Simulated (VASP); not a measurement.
# Ga2SnO (P1) in VASP: relaxation of cell and atoms with PBE

Aim: the relaxation of cell and atoms of Ga2SnO with PBE.

Program: VASP 6.6.1. These are calculated values, not measurements. Logs are shortened: lines on timing, memory, paths and dates and some standing lists are left out, and cuts for length are marked.

## 1. Starting point

The typed cell holds 8 atoms: a = 3.093 Å, b = 6.113 Å, c = 8.385 Å, α = 89.60°, β = 89.22°, γ = 86.00°.

The cell was built by a generator and needn't be a form met in nature.

## 2. Relaxation of cell and atoms, PBE

File INCAR:

```
PREC     = Normal         # precision mode
ENCUT    = 520            # plane-wave cutoff, eV
EDIFF    = 1E-5           # SCF threshold, eV
ISMEAR   = 0              # smearing method
SIGMA    = 0.15           # smearing width, eV
LREAL    = Auto         
LASPH    = True           # aspherical terms in the spheres
NELM     = 80             # most SCF steps
ALGO     = Fast           # electronic algorithm
ISIF     = 3              # what is computed and relaxed
LWAVE    = False          # write WAVECAR
LCHARG   = False          # write CHGCAR
GGA      = PE             # functional
IBRION   = 2              # ionic algorithm
NSW      = 110            # ionic steps
EDIFFG   = -0.03          # ionic threshold
ISYM     = 0            
KPAR     = 4
```

File KPOINTS:

```
Automatic mesh
0
Gamma
  7 4 3
```

File POSCAR:

```
Ga2SnO
1.0
    3.0915021800      0.1072228200      0.0210012000
    0.2144456300      6.1092119000      0.0207613000
    0.0559141600      0.0276377100      8.3842966100
Ga Sn O
4 2 2
Direct
    0.5001283900      0.0125599700      0.6742869000
    0.5540455100      0.4937949500      0.6479714700
    0.0175556700      0.2545306800      0.3371438500
    0.9988611600      0.7337144300      0.3273813300
    0.0229947600      0.0273105700      0.9944134900
    0.0007102700      0.5178314500      0.9947057800
    0.4895262700      0.2188200100      0.4915714500
    0.5017876700      0.7588693100      0.4938017000
```

Potentials or basis: VASP PAW PBE potentials, release 64 (Ga_d, Sn_d, O).

The run is started by

```bash
$ cat potpaw_PBE.64/Ga_d/POTCAR potpaw_PBE.64/Sn_d/POTCAR potpaw_PBE.64/O/POTCAR > POTCAR
$ mpirun -np 4 vasp_std > vasp.out
```

OUTCAR:

```text
PREC = Normal
   ENCUT = 520
   EDIFF = 1E-5
   ISMEAR = 0
   LREAL = Auto
   LASPH = True
   NELM = 80
   ISIF = 3
   GGA = PE
   IBRION = 2
   NSW = 110
   EDIFFG = -0.03
   ISYM = 0

 ion  position               nearest neighbor table
   1  0.500  0.013  0.674-   7 1.98   8 2.17   5 3.04   5 3.16
   2  0.554  0.494  0.648-   8 2.06   7 2.16   6 3.24
   3  0.018  0.255  0.337-   7 1.96   7 2.09   5 3.20   6 3.28
   4  0.999  0.734  0.327-   8 2.06   8 2.12   6 3.09   5 3.31
   5  0.023  0.027  0.994-   6 2.99   1 3.04   6 3.12   1 3.16   3 3.20   4 3.31
   6  0.001  0.518  0.995-   5 2.99   4 3.09   5 3.12   2 3.24   3 3.28
   7  0.490  0.219  0.492-   3 1.96   1 1.98   3 2.09   2 2.16
   8  0.502  0.759  0.494-   4 2.06   2 2.06   4 2.12   1 2.17

IMPORTANT INFORMATION: All symmetrisations will be switched off!
NOSYMM: (Re-)initialisation of all symmetry stuff for point group C_1.

----------------------------------------------------------------------------------------

                                     Primitive cell

  volume of cell :     158.1497

  direct lattice vectors                    reciprocal lattice vectors
     3.091502180  0.107222820  0.021001200     0.323875814 -0.011361480 -0.002122449
     0.214445630  6.109211900  0.020761300    -0.005680740  0.163888347 -0.000502352
     0.055914160  0.027637710  8.384296610    -0.000797186 -0.000377364  0.119277150

  length of vectors
     3.093432319  6.113009733  8.384528602     0.324081981  0.163987540  0.119280411

  position of ions in fractional coordinates (direct lattice)
     0.500128390  0.012559970  0.674286900
     0.554045510  0.493794950  0.647971470
     0.017555670  0.254530680  0.337143850
     0.998861160  0.733714430  0.327381330
     0.022994760  0.027310570  0.994413490
     0.000710270  0.517831450  0.994705780
     0.489526270  0.218820010  0.491571450
     0.501787670  0.758869310  0.493801700

  ion indices of the primitive-cell ions
   primitive index   ion index
                 1           1
                 2           2
                 3           3
                 4           4
                 5           5
                 6           6
                 7           7
                 8           8

----------------------------------------------------------------------------------------

 KPOINTS: Automatic mesh

Automatic generation of k-mesh.
 Grid dimensions read from file:
 generate k-points for:    7    4    3

 Generating k-lattice:

  Cartesian coordinates                     Fractional coordinates (reciprocal lattice)
     0.046267973 -0.001623069 -0.000303207     0.142857143  0.000000000  0.000000000
    -0.001420185  0.040972087 -0.000125588     0.000000000  0.250000000  0.000000000
    -0.000265729 -0.000125788  0.039759050    -0.000000000  0.000000000  0.333333333

  Length of vectors
     0.046297426  0.040996885  0.039760137

  Shift w.r.t. Gamma in fractional coordinates (k-lattice)
     0.000000000  0.000000000  0.000000000

 Subroutine IBZKPT returns following result:
 ===========================================

 Found     43 irreducible k-points:

 Following reciprocal coordinates:
            Coordinates               Weight
  0.000000  0.000000  0.000000      1.000000
  0.142857 -0.000000 -0.000000      2.000000
  0.285714 -0.000000 -0.000000      2.000000
  0.428571  0.000000  0.000000      2.000000
  0.000000  0.250000  0.000000      2.000000
  0.142857  0.250000 -0.000000      2.000000
[... 16 lines left out ...]
 -0.000000  0.250000  0.333333      2.000000
  0.142857  0.250000  0.333333      2.000000
 [... further k-points ...]
   k-points           NKPTS =     43   k-points in BZ     NKDIM =     43   number of bands    NBANDS=     55
   number of dos      NEDOS =    301   number of ions     NIONS =      8
   total plane-waves  NPLWV =  31104
   dimension x,y,z NGX =    18 NGY =   36 NGZ =   48
   dimension x,y,z NGXF=    36 NGYF=   72 NGZF=   96
   ions per type =               4   2   2
   NGX,Y,Z   is equivalent  to a cutoff of   9.67,  9.79,  9.52 a.u.
   NGXF,Y,Z  is equivalent  to a cutoff of  19.35, 19.58, 19.03 a.u.
 SYSTEM =  unknown system
   PREC   = normal    normal or accurate (medium, high low for compatibility)
   ISTART =      0    job   : 0-new  1-cont  2-samecut
   ICHARG =      2    charge: 1-file 2-atom 10-const
   ISPIN  =      1    spin polarized calculation?
   LNONCOLLINEAR =      F non collinear calculations
   LSORBIT =      F    spin-orbit coupling
   LASPH  =      T    aspherical Exc in radial PAW
   ENCUT  =  520.0 eV  38.22 Ry    6.18 a.u.   5.75 11.37 15.59*2*pi/ulx,y,z
   NELM   =     80;   NELMIN=  2; NELMDL= -5     # of ELM steps
   EDIFF  = 0.1E-04   stopping-criterion for ELM
   LREAL  =      T    real-space projection
   EDIFFG = -.3E-01   stopping-criterion for IOM
   NSW    =    110    number of steps for IOM
   IBRION =      2    ionic relax: 0-MD 1-quasi-New 2-CG
   NFREE  =      1    steps in history (QN), initial steepest desc. (CG)
   ISIF   =      3    stress and relaxation
   ISYM   =      0    0-nonsym 1-usesym 2-fastsym
   POTIM  = 0.5000    time-step for ionic-motion
   TEBEG  =    0.0;   TEEND  =   0.0 temperature during run
   PSTRESS=    0.0 pullay stress
   NELECT =      92.0000    total number of electrons
   NUPDOWN=      -1.0000    fix difference up-down
   EMIN   =  10.00;   EMAX   =-10.00  energy-range for DOS
   EFERMI =   0.00;   METHOD = LEGACY
   ISMEAR =     0;   SIGMA  =   0.15  broadening in eV -4-tet -1-fermi 0-gaus
   EFERMI_NEDOS =   21; number of points for ismear=-14 and -15
   IALGO  =     68    algorithm
   IMIX   =      4    mixing-type and parameters
     AMIX     =   0.40;   BMIX     =  1.00
     AMIX_MAG =   1.60;   BMIX_MAG =  1.00
  volume/ion in A,a.u.               =      19.77       133.41
  Fermi-wavevector in a.u.,A,eV,Ry     =   1.366621  2.582538 25.410946  1.867652
  Thomas-Fermi vector in A             =   2.492745
   LORBIT       =      0    0 simple, 1 ext, 2 COOP (PROOUT), +10 PAW based schemes
   GGA     = PE    functional components
   LHFCALC =     F    Hartree Fock is set to
   AEXX    =    0.0000 exact exchange contribution
   IVDW    =     0    specifies the selected vdW correction
   LEPSILON=     F    determine dielectric tensor
   LRPA    =     F    only Hartree local field effects (RPA)
 conjugate gradient relaxation of ions
 non-spin polarized calculation
 RMM-DIIS sequential band-by-band and
 Gauss-broadening in eV      SIGMA  =   0.15
  energy-cutoff  :      520.00
  volume of cell :      158.15
 maximum number of plane-waves:      4277
   NGX = 11   NGY = 23   NGZ = 31

--------------------------------------- Ionic step        1  -------------------------------------------

 number of electron      92.0000012 magnetization

 Free energy of the ion-electron system (eV)
  ---------------------------------------------------
  entropy T*S    EENTRO =        -0.02807328
  ext. energy  EPLUGINS =         0.00000000
  ---------------------------------------------------
  free energy    TOTEN  =       -33.29321281 eV

  energy without entropy =      -33.26513953  energy(sigma->0) =      -33.27917617

------------------------ aborting loop because EDIFF is reached ----------------------------------------

  FORCE on cell =-STRESS in cart. coord.  units (eV):
  Direction    XX          YY          ZZ          XY          YZ          ZX
  --------------------------------------------------------------------------------------
  -------------------------------------------------------------------------------------
  Total        2.1371884     -0.7712222     -0.4865676     -0.7548627     -0.9561044      0.0321237
  in kB       21.6513482     -7.8130691     -4.9293010     -7.6473344     -9.6860670      0.3254380
  external PRESSURE =       2.9696593 kB  Pullay stress =       0.0000000 kB
[... 107 lines left out ...]
  FREE ENERGIE OF THE ION-ELECTRON SYSTEM (eV)
  ---------------------------------------------------
  free  energy   TOTEN  =       -33.5075654699 eV

  energy  without entropy=      -33.4838425057  energy(sigma->0) =      -33.49570399

[... ionic steps 4 to 71 ...]

--------------------------------------- Ionic step       72  -------------------------------------------

 number of electron      92.0000025 magnetization

------------------------ aborting loop because EDIFF is reached ----------------------------------------

  FORCE on cell =-STRESS in cart. coord.  units (eV):
  Direction    XX          YY          ZZ          XY          YZ          ZX
  --------------------------------------------------------------------------------------
  -------------------------------------------------------------------------------------
  Total       -0.0344485      0.0600002      0.0057288     -0.0028187     -0.0759759     -0.0018734
  in kB       -0.3391781      0.5907595      0.0564051     -0.0277527     -0.7480551     -0.0184457
  external PRESSURE =       0.1026622 kB  Pullay stress =       0.0000000 kB
[... 69 lines left out ...]
  energy  without entropy=      -33.6426376076  energy(sigma->0) =      -33.65330510

--------------------------------------- Ionic step       74  -------------------------------------------

 number of electron      92.0000024 magnetization

 Free energy of the ion-electron system (eV)
  ---------------------------------------------------
  entropy T*S    EENTRO =        -0.02137100
  ext. energy  EPLUGINS =         0.00000000
  ---------------------------------------------------
  free energy    TOTEN  =       -33.66453007 eV

  energy without entropy =      -33.64315907  energy(sigma->0) =      -33.65384457

 E-fermi :   5.3651     XC(G=0): -10.0733

 val. band max:        5.3628083742   @ k =  -0.4286   0.2500   0.0000
 cond. band min:       5.4271006228   @ k =  -0.0000   0.2500   0.3333
 fundamental gap:      0.0642922486
 Fermi energy:         5.3650726244

 k-point     1 :       0.0000    0.0000    0.0000
  band No.  band energies     occupation
      1     -16.3113      2.00000
      2     -16.1862      2.00000
      3     -16.1648      2.00000
      4     -16.1380      2.00000
      5     -16.0861      2.00000
      6     -16.0720      2.00000
[... 1381 lines left out ...]
     54      10.2781      0.00000
     55      10.7116      0.00000

 [... further k-points ...]

------------------------ aborting loop because EDIFF is reached ----------------------------------------

  FORCE on cell =-STRESS in cart. coord.  units (eV):
  Direction    XX          YY          ZZ          XY          YZ          ZX
  --------------------------------------------------------------------------------------
  -------------------------------------------------------------------------------------
  Total        0.0764801      0.1548486      0.0747704     -0.0148109     -0.0803715     -0.0069105
  in kB        0.7527538      1.5240945      0.7359262     -0.1457763     -0.7910550     -0.0680165
  external PRESSURE =       1.0042581 kB  Pullay stress =       0.0000000 kB
[... 23 lines left out ...]
  FREE ENERGIE OF THE ION-ELECTRON SYSTEM (eV)
  ---------------------------------------------------
  free  energy   TOTEN  =       -33.6645300723 eV

  energy  without entropy=      -33.6431590692  energy(sigma->0) =      -33.65384457

 reached required accuracy - stopping structural energy minimisation
```

Wall time 32 min (4 MPI ranks of Intel Xeon Platinum 8488C (Sapphire Rapids), shared host); peak memory 0.33 GiB.

Results:

| Quantity | Value |
| --- | --- |
| Free energy | -33.6645 eV |
| Relaxed volume | 20.35 Å³/atom |
| Relaxed cell | a = 3.226 Å, b = 6.035 Å, c = 8.364 Å, α = 91.42°, β = 89.46°, γ = 89.81° |
| Space group after relaxing (to 0.05 Å) | P1 (No. 1) |
| Energy gained by relaxing | 46.4 meV/atom |
| Ionic steps | 74 |
| Pressure after relaxing | 0.1 GPa |
| Largest force after relaxing | 0.025 eV/Å |
| Band gap on the k mesh | none (metal or under the smearing width) |

Forces on the atoms (eV/Å):
```
Ga  -0.002 -0.013 -0.014
Ga  -0.004 -0.022 -0.004
Ga   0.004 -0.009  0.006
Ga  -0.004  0.004  0.000
Sn  -0.003  0.004 -0.019
Sn   0.008  0.013  0.007
O    0.001  0.000  0.017
O    0.001  0.023  0.007
```

Step by step:
| step | energy change (eV) | largest force (eV/Å) | pressure (GPa) | volume (Å³) |
| --- | --- | --- | --- | --- |
| 1 | 0.0000 | 0.9127 | 0.30 | 158.15 |
| 3 | -0.2144 | 0.3776 | -0.94 | 159.90 |
| 5 | -0.2632 | 0.3578 | 0.47 | 157.37 |
| 7 | -0.2909 | 0.1688 | -0.08 | 158.18 |
| 9 | -0.3033 | 0.1185 | -0.31 | 158.30 |
| 11 | -0.3081 | 0.1190 | 0.01 | 157.72 |
| 13 | -0.3143 | 0.1115 | -0.34 | 158.69 |
| 15 | -0.3223 | 0.1035 | -0.06 | 158.46 |
| 17 | -0.3259 | 0.1775 | 0.35 | 157.57 |
| 19 | -0.3365 | 0.1239 | 0.14 | 158.51 |
| 21 | -0.3430 | 0.0872 | -0.08 | 159.56 |
| 23 | -0.3448 | 0.2484 | -0.48 | 161.30 |
| 25 | -0.3456 | 0.2017 | -0.32 | 160.88 |
| 27 | -0.3456 | 0.1904 | -0.33 | 160.80 |
| 29 | -0.3487 | 0.1875 | -0.15 | 160.89 |
| 31 | -0.3500 | 0.2027 | 0.15 | 161.04 |
| 33 | -0.3502 | 0.1953 | 0.10 | 161.00 |
| 35 | -0.3546 | 0.0553 | 0.19 | 161.39 |
| 37 | -0.3554 | 0.0661 | -0.01 | 161.60 |
| 39 | -0.3554 | 0.0649 | 0.17 | 161.62 |
| 41 | -0.3566 | 0.0677 | -0.16 | 162.13 |
| 43 | -0.3588 | 0.1196 | 0.09 | 161.37 |
| 45 | -0.3589 | 0.1108 | 0.24 | 161.41 |
| 47 | -0.3597 | 0.0482 | 0.04 | 161.37 |
| 49 | -0.3607 | 0.0609 | -0.28 | 161.84 |
| 51 | -0.3607 | 0.0656 | -0.11 | 161.83 |
| 53 | -0.3617 | 0.0482 | 0.00 | 161.86 |
| 55 | -0.3625 | 0.1102 | 0.07 | 161.92 |
| 57 | -0.3643 | 0.1017 | 0.21 | 162.19 |
| 59 | -0.3673 | 0.0462 | 0.04 | 162.78 |
| 61 | -0.3677 | 0.0598 | -0.25 | 163.00 |
| 63 | -0.3677 | 0.0480 | -0.22 | 162.97 |
| 65 | -0.3682 | 0.0682 | 0.00 | 162.70 |
| 67 | -0.3697 | 0.0500 | -0.15 | 162.50 |
| 69 | -0.3702 | 0.0604 | -0.01 | 162.59 |
| 71 | -0.3703 | 0.0628 | -0.03 | 162.65 |
| 73 | -0.3708 | 0.0683 | -0.12 | 162.88 |
| 74 | -0.3713 | 0.0245 | 0.10 | 162.78 |

Final structure:
```yaml
crystal:
  lattice:
    - [3.22602, 0.00026, 0.01314]
    - [0.01966, 6.03437, -0.07527]
    - [0.04418, -0.10373, 8.36343]
  atoms:
    - { symbol: Ga, position: [0.51083, 0.00401, 0.67099] }
    - { symbol: Ga, position: [0.51126, 0.50385, 0.66544] }
    - { symbol: Ga, position: [0.01742, 0.24875, 0.33625] }
    - { symbol: Ga, position: [0.01640, 0.74413, 0.33632] }
    - { symbol: Sn, position: [0.00432, 0.01049, 0.96801] }
    - { symbol: Sn, position: [0.00014, 0.50998, 0.95385] }
    - { symbol: O, position: [0.51282, 0.24696, 0.51492] }
    - { symbol: O, position: [0.51241, 0.74926, 0.51551] }
```

Levels at points of the mesh, in eV from the Fermi level:
```tsv
k point	band 42	band 43	band 44	band 45	band 46	band 47	band 48	band 49	band 50	band 51
(0.00, 0.00, 0.00)	-3.88	-3.73	-2.99	-1.50	-0.08	1.26	1.56	2.04	3.03	4.24
(0.00, 0.50, 0.00)	-3.52	-3.34	-3.33	0.48	0.58	1.99	2.06	2.70	2.79	3.73
```

The «fundamental gap» in VASP's log is the distance between the sampled levels on either side of the Fermi energy, which even a metal has on a finite mesh.

Checking the settings:

The output of the VASP run above holds a warning:

```
You have a (more or less) 'small supercell' and for smaller cells
it is recommended to use the reciprocal-space projection scheme!
The real-space optimization is not efficient for small cells and it
is also less accurate ...
Therefore, set LREAL=.FALSE. in the INCAR file.
```

LREAL = Auto evaluates the projectors on a real-space grid. That approximation is meant to save time in large cells, and LREAL = .FALSE. avoids its error.

So the calculation was run again with this line in the INCAR, all else as before:

```
LREAL = .FALSE.
```

The warning no longer appears.

|  | first run | second run |
| --- | --- | --- |
| energy per atom, σ → 0 (eV) | -4.2067 | -4.2067 |
| relaxed volume per atom (Å³) | 20.35 | 20.46 |
| relaxed length of the first cell vector (Å) | 3.226 | 3.229 |
| relaxed length of the second cell vector (Å) | 6.035 | 6.038 |

The relaxed cell differs a little between the runs, which may also reflect where each relaxation stopped.

Both runs used VASP 6.6.1, the later one in a build with local bug fixes that don't change this comparison. The second took 84 min on one core of an Intel Xeon 6975P-C, on a shared host.
